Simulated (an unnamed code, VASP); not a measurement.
# NaHO in two plane-wave programs

Aim: how closely do two programs agree when they are given the same cell, functional and k mesh? The cell is taken from a series of runs on this material, whose earlier steps may have relaxed, scaled, displaced or heated it; both programs get it as it stands.

Program: the unnamed code. Level of theory: plane waves, with VASP 6.6.1 beside it; LDA. Results are calculated unless marked as measured.

## (1) Set-up

The cell holds 48 atoms: 16 Na, 16 H and 16 O. Its edges and angles: a = 6.756 Å, b = 6.744 Å, c = 11.214 Å, α = 90.0°, β = 106.1°, γ = 90.0°. It derives from NaHO, repeated 2×2×2.

## (2) VASP: G0W0 gap, LDA

Quasiparticle shifts depend on high empty states and on the cores, so they are the hardest test of two PAW sets.

Lines of VASP's logs that name or quote its potential files are left out.

The run reads the wave functions of an earlier VASP run, which isn't shown here.

INCAR

```
SYSTEM = NaHO
PREC = Accurate
ENCUT = 440
ISMEAR = 0
SIGMA = 0.01
LREAL = Auto
GGA = CA
NBANDS = 640
ALGO = EVGW0
NELMGW = 1
ENCUTGW = 60
NOMEGA = 64
PRECFOCK = Fast
NBANDSGW = 136
LWAVE = .FALSE.
LCHARG = .FALSE.
```

POSCAR

```
NaHO
1.0
    6.7557856988      0.0000000000      0.0000000000
    0.0000000000      6.7441272000      0.0000000000
   -3.1103372108      0.0000000000     10.7739124940
Na H O
16 16 16
Direct
    0.3333492100      0.1250000000      0.4104861411
    0.1666507900      0.3750000000      0.0895138589
    0.3333492100      0.1250000000      0.9104861411
    0.1666507900      0.3750000000      0.5895138589
    0.3333492100      0.6250000000      0.4104861411
    0.1666507900      0.8750000000      0.0895138589
    0.3333492100      0.6250000000      0.9104861411
    0.1666507900      0.8750000000      0.5895138589
    0.8333492100      0.1250000000      0.4104861411
    0.6666507900      0.3750000000      0.0895138589
    0.8333492100      0.1250000000      0.9104861411
    0.6666507900      0.3750000000      0.5895138589
    0.8333492100      0.6250000000      0.4104861411
    0.6666507900      0.8750000000      0.0895138589
    0.8333492100      0.6250000000      0.9104861411
    0.6666507900      0.8750000000      0.5895138589
    0.4835092895      0.1250000000      0.2108384010
    0.0164907105      0.3750000000      0.2891615990
    0.4835092895      0.1250000000      0.7108384010
    0.0164907105      0.3750000000      0.7891615990
    0.4835092895      0.6250000000      0.2108384010
    0.0164907105      0.8750000000      0.2891615990
    0.4835092895      0.6250000000      0.7108384010
    0.0164907105      0.8750000000      0.7891615990
    0.9835092895      0.1250000000      0.2108384010
    0.5164907105      0.3750000000      0.2891615990
    0.9835092895      0.1250000000      0.7108384010
    0.5164907105      0.3750000000      0.7891615990
    0.9835092895      0.6250000000      0.2108384010
    0.5164907105      0.8750000000      0.2891615990
    0.9835092895      0.6250000000      0.7108384010
    0.5164907105      0.8750000000      0.7891615990
    0.0717200886      0.3750000000      0.3793234976
    0.4282799114      0.1250000000      0.1206765024
    0.0717200886      0.3750000000      0.8793234976
    0.4282799114      0.1250000000      0.6206765024
    0.0717200886      0.8750000000      0.3793234976
    0.4282799114      0.6250000000      0.1206765024
    0.0717200886      0.8750000000      0.8793234976
    0.4282799114      0.6250000000      0.6206765024
    0.5717200886      0.3750000000      0.3793234976
    0.9282799114      0.1250000000      0.1206765024
    0.5717200886      0.3750000000      0.8793234976
    0.9282799114      0.1250000000      0.6206765024
    0.5717200886      0.8750000000      0.3793234976
    0.9282799114      0.6250000000      0.1206765024
    0.5717200886      0.8750000000      0.8793234976
    0.9282799114      0.6250000000      0.6206765024
```

KPOINTS

```
Automatic mesh
0
Gamma
2 2 1
0 0 0
```

The projector-augmented-wave data sets are Na_sv_GW, H_GW and O_GW (LDA family, release 64).

On the command line:

```sh
$ export OMP_NUM_THREADS=3
$ mpirun -np 1 vasp_std
```

Numbers of over 12 decimals in the logs are rounded to 6 here.

Log:

```text
[banner, memory and clock lines left out]
running    1 mpi-ranks, on    1 nodes
[...]
Offloading initialized ...    1 GPUs detected
[...]
|                                                                             |
|           W    W    AA    RRRRR   N    N  II  N    N   GGGG   !!!           |
|           W    W   A  A   R    R  NN   N  II  NN   N  G    G  !!!           |
|           W    W  A    A  R    R  N N  N  II  N N  N  G       !!!           |
|           W WW W  AAAAAA  RRRRR   N  N N  II  N  N N  G  GGG   !            |
|           WW  WW  A    A  R   R   N   NN  II  N   NN  G    G                |
|           W    W  A    A  R    R  N    N  II  N    N   GGGG   !!!           |
|                                                                             |
|     The default for ENCUTGWSOFT is different in this version of VASP.       |
|     please manually set ENCUTGWSOFT =60 in the INCAR file.                  |
|                                                                             |

[...]

 allocating  64 responsefunctions rank=   531
 shmem allocating  64 responsefunctions rank=   531
 response function shared by NCSHMEM nodes    1
 Doing            64  frequencies on each core in blocks of            64
NQ=   1    0.0000    0.0000    0.0000,
|.........|.........|.........|.........|.........|.........|.........|.........
 performed       1220000 updates of chi_q(r,r)
 total number of BLAS operations       2753.31 Gflops
NQ=   2    0.5000    0.0000    0.0000,
|.........|.........|.........|.........|.........|.........|.........|.........
 performed       2440000 updates of chi_q(r,r)
 total number of BLAS operations       5293.15 Gflops
NQ=   3    0.0000    0.5000    0.0000,
|.........|.........|.........|.........|.........|.........|.........|.........
 performed       3660000 updates of chi_q(r,r)
 total number of BLAS operations       7974.35 Gflops
NQ=   4    0.5000    0.5000    0.0000,
|.........|.........|.........|.........|.........|.........|.........|.........
 performed       4880000 updates of chi_q(r,r)
 total number of BLAS operations      10534.15 Gflops
 resolving degeneracies of screened two electron integrals

 calculate QP shifts <psi_nk| G(iteration)W_0 |psi_nk>: iteration 1
 entering main loop
[key lines of the parts left out:]
E-fermi :   0.7702
```

Parts of OUTCAR (step 2):

```text
 QP shifts <psi_nk| G(iteration)W_0 |psi_nk>: iteration 1
 for sc-GW calculations column KS-energies equals QP-energies in previous step
 and V_xc(KS)=  KS-energies - (<T + V_ion + V_H > + <T+V_H+V_ion>^1  + <V_x>^1)
 k-point   1 :       0.0000    0.0000    0.0000
  band No.  KS-energies  QP-energies   sigma(KS)   V_xc(KS)     V^pw_x(r,r')   Z            occupation Imag(sigma)
    ...
    125      -0.7885      -2.0204     -20.6895     -19.0624     -24.8736       0.7571       2.0000       0.2257
    126      -0.7834      -2.0158     -20.6928     -19.0670     -24.8771       0.7580       2.0000       0.2255
    127      -0.7214      -2.0034     -20.8702     -19.1845     -25.0745       0.7605       2.0000       0.2260
    128      -0.6853      -1.8941     -20.8525     -19.2624     -25.0064       0.7602       2.0000       0.2204
    129       2.2257       3.7490      -8.4606     -10.2686      -5.5977       0.8425       0.0000      -0.1265
    130       3.4392       5.1813      -9.1737     -11.2781      -6.3529       0.8279       0.0000      -0.1386
    131       5.4192       7.3907      -9.6298     -12.0339      -6.4587       0.8200       0.0000      -0.1656
    132       5.4991       7.4990      -9.7543     -12.1969      -6.5824       0.8187       0.0000      -0.1698
    ...

[... 3 further parts left out ...]
[key lines of the parts left out:]
E-fermi :   0.7702
```

## (3) the unnamed code: G0W0 gap, LDA

The unnamed code runs on its default PAW (the set named soft_2) files.

The same cell, functional (in two slightly different forms) and mesh now go to the unnamed code, which takes its cutoff from its data sets.

input.yaml

```yaml
crystal:
  lattice:
    - [6.7557856988, 0.0, 0.0]
    - [0.0, 6.7441272, 0.0]
    - [-3.1103372108, 0.0, 10.773912494]
  atoms:
    - { symbol: Na, position: [0.33334921, 0.125, 0.4104861411] }
    - { symbol: Na, position: [0.16665079, 0.375, 0.0895138589] }
    - { symbol: H, position: [0.4835092895, 0.125, 0.210838401] }
    - { symbol: H, position: [0.0164907105, 0.375, 0.289161599] }
    - { symbol: O, position: [0.0717200886, 0.375, 0.3793234976] }
    - { symbol: O, position: [0.4282799114, 0.125, 0.1206765024] }
    - { symbol: Na, position: [0.33334921, 0.125, 0.9104861411] }
    - { symbol: Na, position: [0.16665079, 0.375, 0.5895138589] }
    - { symbol: H, position: [0.4835092895, 0.125, 0.710838401] }
    - { symbol: H, position: [0.0164907105, 0.375, 0.789161599] }
    - { symbol: O, position: [0.0717200886, 0.375, 0.8793234976] }
    - { symbol: O, position: [0.4282799114, 0.125, 0.6206765024] }
    - { symbol: Na, position: [0.33334921, 0.625, 0.4104861411] }
    - { symbol: Na, position: [0.16665079, 0.875, 0.0895138589] }
    - { symbol: H, position: [0.4835092895, 0.625, 0.210838401] }
    - { symbol: H, position: [0.0164907105, 0.875, 0.289161599] }
    - { symbol: O, position: [0.0717200886, 0.875, 0.3793234976] }
    - { symbol: O, position: [0.4282799114, 0.625, 0.1206765024] }
    - { symbol: Na, position: [0.33334921, 0.625, 0.9104861411] }
    - { symbol: Na, position: [0.16665079, 0.875, 0.5895138589] }
    - { symbol: H, position: [0.4835092895, 0.625, 0.710838401] }
    - { symbol: H, position: [0.0164907105, 0.875, 0.789161599] }
    - { symbol: O, position: [0.0717200886, 0.875, 0.8793234976] }
    - { symbol: O, position: [0.4282799114, 0.625, 0.6206765024] }
    - { symbol: Na, position: [0.83334921, 0.125, 0.4104861411] }
    - { symbol: Na, position: [0.66665079, 0.375, 0.0895138589] }
    - { symbol: H, position: [0.9835092895, 0.125, 0.210838401] }
    - { symbol: H, position: [0.5164907105, 0.375, 0.289161599] }
    - { symbol: O, position: [0.5717200886, 0.375, 0.3793234976] }
    - { symbol: O, position: [0.9282799114, 0.125, 0.1206765024] }
    - { symbol: Na, position: [0.83334921, 0.125, 0.9104861411] }
    - { symbol: Na, position: [0.66665079, 0.375, 0.5895138589] }
    - { symbol: H, position: [0.9835092895, 0.125, 0.710838401] }
    - { symbol: H, position: [0.5164907105, 0.375, 0.789161599] }
    - { symbol: O, position: [0.5717200886, 0.375, 0.8793234976] }
    - { symbol: O, position: [0.9282799114, 0.125, 0.6206765024] }
    - { symbol: Na, position: [0.83334921, 0.625, 0.4104861411] }
    - { symbol: Na, position: [0.66665079, 0.875, 0.0895138589] }
    - { symbol: H, position: [0.9835092895, 0.625, 0.210838401] }
    - { symbol: H, position: [0.5164907105, 0.875, 0.289161599] }
    - { symbol: O, position: [0.5717200886, 0.875, 0.3793234976] }
    - { symbol: O, position: [0.9282799114, 0.625, 0.1206765024] }
    - { symbol: Na, position: [0.83334921, 0.625, 0.9104861411] }
    - { symbol: Na, position: [0.66665079, 0.875, 0.5895138589] }
    - { symbol: H, position: [0.9835092895, 0.625, 0.710838401] }
    - { symbol: H, position: [0.5164907105, 0.875, 0.789161599] }
    - { symbol: O, position: [0.5717200886, 0.875, 0.8793234976] }
    - { symbol: O, position: [0.9282799114, 0.625, 0.6206765024] }
kpoints:
  mp_grid: { grid: [2, 2, 1] }
hamiltonian:
  xc: lda
scf:
  occupations: { method: fixed }
gw:
  n_empty_bands: 512
  ecut_chi: 60.0
  qp_bands: [v1, c1]
  qp_kpoints: band_edges
  screening: { model: contour_deformation }
```

On the command line:

```sh
$ dft run input.yaml --threads 16 --pin off --max-ram 36864MiB --backend cpu --events-out ev --progress --plain --runs-dir out
```

Log:

```text
Engine: dft, aarch64-unknown-linux-gnu
Pseudopotentials: kind: paw
Pseudopotential: Na, paw, valence charge 9, recommended cutoff 420 eV (normal), Na.paw
Pseudopotential: H, paw, valence charge 1, recommended cutoff 420 eV (normal), H.paw
Pseudopotential: O, paw, valence charge 6, recommended cutoff 420 eV (normal), O.paw
Functional definition: SPW92
  exchange = slater_x
  correlation = pw_c
Crystal: 48 atoms, lattice volume = 490.880 Å³
Basis set: ecut = 420 eV, 9589 PW (Γ)
Bands: 176, of which v1, the nominal top of the filled ones, is band 128 counted from 1 (127 counted from 0)
Symmetry: 32 space group operations
Space group: P21/m (ITA 11), of the structure as read, at distance tolerance 7.9e-5 Å
k-points: 4
Non-local potential: Na, projectors of the file, l = 0: 3, l = 1: 2, l = 2: 1
Non-local potential: H, projectors of the file, l = 0: 2, l = 1: 1
Non-local potential: O, projectors of the file, l = 0: 2, l = 1: 2, l = 2: 1
PAW form: soft (Blöchl's): semilocal exchange-correlation on the pseudo side does not see the compensation charge
PAW frozen core: Na, regenerated for the run's functional, and the local potential with it (the file was generated under x = pbe(κ = 0.804, μ = 0.219515), c = pbe(β = 0.066725))
PAW frozen core: O, regenerated for the run's functional, and the local potential with it (the file was generated under x = pbe(κ = 0.804, μ = 0.219515), c = pbe(β = 0.066725))
PAW one-centre angular grid: Na, 110 points (default); XC on 64 Gauss nodes
PAW one-centre angular grid: H, 110 points (default); XC on 64 Gauss nodes
PAW one-centre angular grid: O, 110 points (default); XC on 64 Gauss nodes
Initial density: superposition of atomic densities (neutral atoms: chi_scale 0, normalization atom), corrected by the library's trained network
Initial wavefunctions: pseudopotential atomic-orbital guess
Functional: x = slater, c = lda
SCF iter   1: F=—  HF=-32624.442363 eV  |F-HF|=—  |Δ(HF+E_count)|=         —  Δρ=1.45e-2  dr2=8.34e-1  ethr=1.77e-3  ⟨swp⟩=5.0  Hψ=2455  notcnv=0  defer=180
preconditioner: auto → Resta (q_TF=auto, 2.448 Å⁻¹)  ε∞=2.4  [insulator: Δε(μ)=2.763 eV  Ē_g=21.409 eV  n_scr=122 (ndim 8)  ℏωp=25.1 eV  f_vac=0.094  ε∞_Penn≈2.4]
SCF iter   2: F=—  HF=-32624.165816 eV  |F-HF|=—  |Δ(HF+E_count)|=   2.77e-1  Δρ=5.70e-3  dr2=8.65e-2  ethr=3.26e-4  ⟨swp⟩=3.0  Hψ=1298  notcnv=0  defer=182
SCF iter   3: F=—  HF=-32624.138342 eV  |F-HF|=—  |Δ(HF+E_count)|=   2.75e-2  Δρ=2.07e-3  dr2=2.02e-2  ethr=3.38e-5  ⟨swp⟩=2.0  Hψ=801  notcnv=0  defer=182
SCF iter   4: F=—  HF=-32624.132231 eV  |F-HF|=—  |Δ(HF+E_count)|=   6.11e-3  Δρ=4.93e-4  dr2=7.53e-4  ethr=7.90e-6  ⟨swp⟩=2.0  Hψ=737  notcnv=0  defer=182
SCF iter   5: F=—  HF=-32624.132135 eV  |F-HF|=—  |Δ(HF+E_count)|=   9.62e-5  Δρ=1.18e-4  dr2=7.04e-5  ethr=2.94e-7  ⟨swp⟩=2.0  Hψ=726  notcnv=0  defer=171
SCF iter   6: F=—  HF=-32624.132146 eV  |F-HF|=—  |Δ(HF+E_count)|=   1.10e-5  Δρ=2.47e-5  dr2=2.79e-6  ethr=2.75e-8  ⟨swp⟩=2.5  Hψ=930  notcnv=0  defer=169
SCF iter   7: F=—  HF=-32624.132147 eV  |F-HF|=—  |Δ(HF+E_count)|=   3.54e-7  Δρ=5.82e-6  dr2=1.61e-7  ethr=1.09e-9  ⟨swp⟩=3.8  Hψ=1228  notcnv=0  defer=169
SCF iter   8: F=-32624.132147 eV  HF=-32624.132147 eV  |F-HF|=6.77e-10  |Δ(HF+E_count)|=   1.76e-8  Δρ=7.84e-7  dr2=3.44e-9  ethr=3.91e-11  ⟨swp⟩=13.2  Hψ=3621  notcnv=0
SCF 1 converged in 8 iterations: F = -32624.132147 eV  dr2 = 3.44e-9
  greatest PAW one-centre occupation: 0.999 electrons in one spin orbital (limit 2), on the Na atom at site 43 (counted from 0), in its partial waves of l = 0
NSCF: frozen V_eff on 4 k-points
G₀W₀ screening: q 1/4
[... further progress lines ...]
NSCF: frozen V_eff on 1 k-points
NSCF: frozen V_eff on 1 k-points
[...]
SCF converged after 8 iterations
Free energy (F): -32624.132147 eV
Harris-Foulkes:  -32624.132147 eV  (|F-HF|=6.77e-10)
Internal energy: -32624.132147 eV  (E = F + TS)
E sigma→0 (E₀):  -32624.132147 eV
Fermi energy:    1.837995 eV
--- Per-component energies (eV) ---
  E_band       = -3808.565457
  E_kinetic    = 4951.507110
  E_local      = -26307.954572  (includes V_loc(G=0)·N_el)
  E_nonlocal   = 2696.508875
  E_hartree    = 9286.898261
  E_xc         = -1916.891080
  E_vxc        = -2477.517136  (∫ρ·V_xc dr)
  E_paw        = -6278.713916  (= ΣΔE_a)
  E_vpaw       = -1244.928478  (= ΣTr[D̂ρ^β])
  E_aug_tail   = 0.020824  (compensation charges beyond the density's cutoff)
  E_ewald      = -15059.312634
  E_core_change = 3.804984  (= ΣΔE_core)
  E_smearing   = -0.000000  (= −TS)
  E_closure    = -0.000000  (closes the sum)
  Σ components = -32624.132147   (vs F -32624.132147, Δ=0.00e0)
--- Band table (eV) ---
  k-point 0: bands = [... 124 lower, 1.7365, 1.7423, 1.8034, 1.8380, 4.7646, 5.9915, 7.9764, 8.0569, ... 44 higher]
  k-point 1: bands = [... 124 lower, 1.6265, 1.6265, 1.7534, 1.7534, 6.1546, 6.1546, 6.7922, 6.7922, ... 44 higher]
  k-point 2: bands = [... 124 lower, 1.7079, 1.7079, 1.7924, 1.7924, 6.1556, 6.1556, 6.6674, 6.6674, ... 44 higher]
  k-point 3: bands = [... 124 lower, 1.2694, 1.2694, 1.2694, 1.2694, 7.1127, 7.1127, 7.1127, 7.1127, ... 44 higher]
--- G₀W₀: contour deformation, 6 samples at zero and on the imaginary axis and 1 off it, 4 q-points, 512 empty bands' worth ---
  eigenvalues of the whole cell's RPA ε∞ on this k-mesh (on a slab, of 1 + 4πα/V) = 2.3172, 2.4372, 2.6525; static W/v taken at q = 0 is 0.407331
  bands read: the sum over 640 bands ends inside a degenerate multiplet in 2 slots, whose members it reads at an even weight; the widest, k=2: bands 639 to 642 (counted from 1) at 2/4 each
  gw.qp_kpoints: band_edges: 4 of 4 stored k-points solved, in 1 pass; an edge of the gap read off the rows below is read off those points alone
    ik  band        ε_KS         Σx   Σc(E_QP)       V_xc       Z   E_QP_lin       E_QP  E_QP is
     0   128      1.8380   -26.0594     4.5964   -20.3170  0.7616     0.6635     0.6920  root
     0   129      4.7646    -6.3592    -3.1873   -11.0048  0.8434     6.2567     6.2230  root
     1   128      1.7534   -26.0037     4.6840   -20.1151  0.7593     0.5156     0.5488  root
     1   129      6.1546    -8.1220    -2.9828   -12.6960  0.8275     7.7934     7.7458  root
     2   128      1.7924   -25.9819     4.6188   -20.2060  0.7608     0.6058     0.6353  root
     2   129      6.1556    -7.9922    -3.0909   -12.7186  0.8286     7.8408     7.7911  root
     3   128      1.2694   -25.2165     4.6494   -19.2884  0.7565    -0.0504    -0.0093  root
     3   129      7.1127    -8.1765    -3.1525   -13.0512  0.8199     8.9006     8.8349  root
```

The job ended after 59 s (16 threads of Arm Neoverse V2, shared host; peak memory 5.4 GiB).

## (4) Comparison

Known differences besides the potentials themselves: the two LDA forms differ slightly; fixed occupations in the unnamed code, narrow Gaussian smearing in VASP; the cutoff is 420 eV in the unnamed code and 440 eV in VASP (PREC = Accurate, projectors in real space); VASP's log shows a relativistic correction to its local exchange, the unnamed code's none; the unnamed code integrates over frequency by contour deformation, VASP on a grid of NOMEGA points; the unnamed code's G0W0 levels solve the quasiparticle equation, VASP's are linearised. Total energies have different zeros and are not compared.

Compared:

| quantity | unnamed code | VASP | difference |
| --- | --- | --- | --- |
| G0W0 gap on the mesh (eV) | 5.53 | 5.64 | -0.11 |
| Kohn-Sham gap under it (eV) | 2.93 | 2.91 | +0.02 |

## (5) Results

```yaml
difference_in_g0w0_gap_on_the_mesh_g0w0_gap_lda: -0.11 eV
```

What this shows: The difference in G0W0 gap on the mesh is -0.11 eV (G0W0 gap, LDA). How closely two codes agree says nothing of how well the functional describes the real material.

## Rerun on a finer frequency grid

VASP gave no warning about it, but the frequency grid of VASP's run of step 2 is coarse. With NOMEGA = 64 and the range left to VASP, the grid reaches 161 eV, and near 10 eV its points lie 1.10 eV apart. Unless CSHIFT is set, fewer frequencies also mean a wider broadening of the response, and a wide broadening shifts the quasiparticle levels.

The cure is more frequencies, with the end of the grid's dense part (OMEGAMAX) set by hand. CSHIFT is fixed as well, or the broadening would change with every grid. After a fresh ground state and empty bands, the GW step runs with these changes:

```diff
-NOMEGA = 64
+NOMEGA = 384
+MAXMEM = 1400
+OMEGAMAX = 30
+CSHIFT = 0.2
```

MAXMEM only caps each rank's memory. Started by `mpirun -np 32 vasp_std`, it gives these band edges in OUTCAR:

```text
 k-point   1 :       0.0000    0.0000    0.0000
  band No.  KS-energies  QP-energies   sigma(KS)   V_xc(KS)     V^pw_x(r,r')   Z            occupation Imag(sigma)
    ...
    128      -0.6853      -1.8651     -20.8186     -19.2626     -25.0065       0.7582       2.0000       0.0516
    129       2.2257       3.7106      -8.4987     -10.2686      -5.5977       0.8390       0.0000      -0.0331
```

The series that tests it:

| run | NOMEGA | OMEGAMAX (eV) | CSHIFT (eV) | spacing near 10 eV (eV) | gap (eV) |
| --- | --- | --- | --- | --- | --- |
| first run | 64 | default | default | 1.10 | 5.643 |
| the same again | 64 | default | default | 1.10 | 5.643 |
| test | 192 | 30 | 0.4 | 0.29 | 5.591 |
| test | 192 | 30 | 0.2 | 0.29 | 5.578 |
| rerun | 384 | 30 | 0.2 | 0.14 | 5.576 |

Doubling the grid from 192 to 384 points moves the gap by 2 meV. Halving the broadening from 0.4 to 0.2 eV moves it by 13 meV. The rerun is thus converged in the frequency integration to about 0.02 eV. The first run was on 1 × NVIDIA H100 80GB HBM3 (shared with other runs) with 1 MPI rank × 3 threads of AMD EPYC 7R13 (Zen 3), shared host. The new runs used another build of VASP 6.6.1, on 32 MPI ranks of AMD EPYC (Zen 4) in a virtual machine, shared host.

The quasiparticle gap on this mesh is 5.58 eV, not 5.64 eV: the first grid put it 0.07 eV (1 %) too high. The GW correction to the starting gap is +2.66 eV in place of +2.73 eV. Any other number that rests on VASP's first quasiparticle levels is still that of the coarse grid. The reruns keep the bands, response cutoff and k mesh of the first, so they say nothing about convergence in those.

Beside the unnamed code, whose run is unchanged:

| quantity (eV) | unnamed code | VASP, first | VASP, rerun | difference, first | difference, rerun |
| --- | --- | --- | --- | --- | --- |
| G0W0 gap | 5.53 | 5.64 | 5.58 | -0.11 | -0.04 |

The two programs' G0W0 gaps were 0.11 eV apart, and now are 0.04 eV apart. Most of the first difference came from VASP's frequency grid.

[Lines on the potential files, build, host, timing and source positions are cut from VASP's logs without a mark.]

[Logs are printed without paths, hosts, clocks, repeated set-up lines and the standing remarks that a program may print on its own settings, such as how far it seeks lower states.]

[Hosts, paths, dates, database ids (printed as entryN), source tags and the programs' standing remarks are cut or masked in the printed files.]

[VASP runs that did not converge can be left out without a line of their own.]
